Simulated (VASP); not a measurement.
Crystal: MgSnO2.

```xyz
8
Lattice="7.7211 -0.0503 -0.0121 -0.0252 3.8655 -0.0480 -0.0081 -0.0643 5.2875" Properties=species:S:1:pos:R:3 pbc="T T T"
Mg    7.6341    3.7435    4.8660
Mg    3.9766    0.0177    4.6579
Sn    1.8698    1.8205    0.9524
Sn    5.7953    1.9033    1.2223
O     1.9359   -0.0123    0.0018
O     5.8721   -0.0715    5.0600
O     7.6630    1.6414    5.2531
O     3.7836    1.7213    5.2529
```

The cell was built by a generator and needn't be a form met in nature.

- Program: VASP 6.6.1
- Task: relaxation of cell and atoms
- Functional: PBE
- Potentials or basis: VASP PAW PBE potentials, release 64 (Mg, Sn_d, O)
- Cutoff: 520 eV
- k mesh: 3 × 5 × 4
- Occupations: gaussian, width 0.05 eV
- Spin: no spin polarisation

At the start: pressure 3.9 GPa; volume 19.72 Å³/atom.

Where does the relaxation end?

Over 21 steps the energy falls by 192.1 meV/atom and the volume is 19.84 Å³/atom (+0.6 %); space group Pm (No. 6, to 0.05 Å).

The path:
```csv
step,energy change (eV),largest force (eV/Å),pressure (GPa),volume (Å³)
1,0.0000,3.7180,3.86,157.78
2,-0.9784,1.6132,-4.17,168.68
3,-1.1222,1.7248,-2.99,165.11
4,-1.4355,0.8615,0.39,158.09
5,-1.4406,0.8887,0.93,157.18
6,-1.5150,0.3504,-0.06,158.25
7,-1.5157,0.3850,-0.07,158.36
8,-1.5277,0.1494,-0.11,158.27
9,-1.5295,0.1628,-0.09,158.23
10,-1.5328,0.0834,0.16,157.93
11,-1.5332,0.0835,0.24,157.81
12,-1.5348,0.0514,-0.06,158.45
13,-1.5348,0.0562,-0.15,158.55
14,-1.5356,0.0608,-0.08,158.51
15,-1.5357,0.0660,-0.05,158.49
16,-1.5362,0.0448,0.10,158.30
17,-1.5362,0.0453,0.06,158.29
18,-1.5362,0.0472,0.14,158.25
19,-1.5365,0.0375,0.06,158.41
20,-1.5367,0.0391,0.00,158.58
21,-1.5371,0.0276,-0.06,158.69
```

Final structure:
```xyz
8
Lattice="7.8383 -0.0007 0.0917 0.0000 3.8766 -0.0095 0.0608 -0.0134 5.2231" Properties=species:S:1:pos:R:3 pbc="T T T"
Mg    0.0747    3.8321    4.7458
Mg    3.9938    3.8290    4.7270
Sn    1.9807    1.9089    1.0914
Sn    5.8547    1.9076    1.1310
O     2.0335    3.8318    5.1901
O     5.9430    3.8306    5.2279
O     0.0070    1.9082    0.0239
O     3.9854    1.8921    5.2157
```

Timing: the PBE cell relaxation behind this (8 atoms in its input) took 12 min on 2 MPI ranks of Intel Xeon Platinum 8259CL (Skylake/Cascade Lake). Command: `mpirun -np 2 vasp_std > vasp.out`. The host was shared, so the time is rough.

Follow-up:

The output of the VASP run above holds a warning:

```
You have a (more or less) 'small supercell' and for smaller cells
it is recommended to use the reciprocal-space projection scheme!
The real-space optimization is not efficient for small cells and it
is also less accurate ...
Therefore, set LREAL=.FALSE. in the INCAR file.
```

LREAL = Auto evaluates the projectors on a real-space grid. That approximation is meant to save time in large cells, and LREAL = .FALSE. avoids its error.

So the calculation was run again with this line in the INCAR, all else as before:

```
LREAL = .FALSE.
```

The warning no longer appears.

|  | first run | second run |
| --- | --- | --- |
| energy per atom, σ → 0 (eV) | -5.5853 | -5.6602 |
| relaxed volume per atom (Å³) | 19.84 | 17.39 |
| gap on the k mesh (eV) | 1.70 | 1.87 |

The two relaxations end in noticeably different cells, so the difference may come largely from reaching another minimum, and not from the setting alone. The second run's values belong to that other cell.

Both runs used VASP 6.6.1, the later one in a build with local bug fixes that don't change this comparison. The second took 49 min on one core of an Intel Xeon 6975P-C, on a shared host.
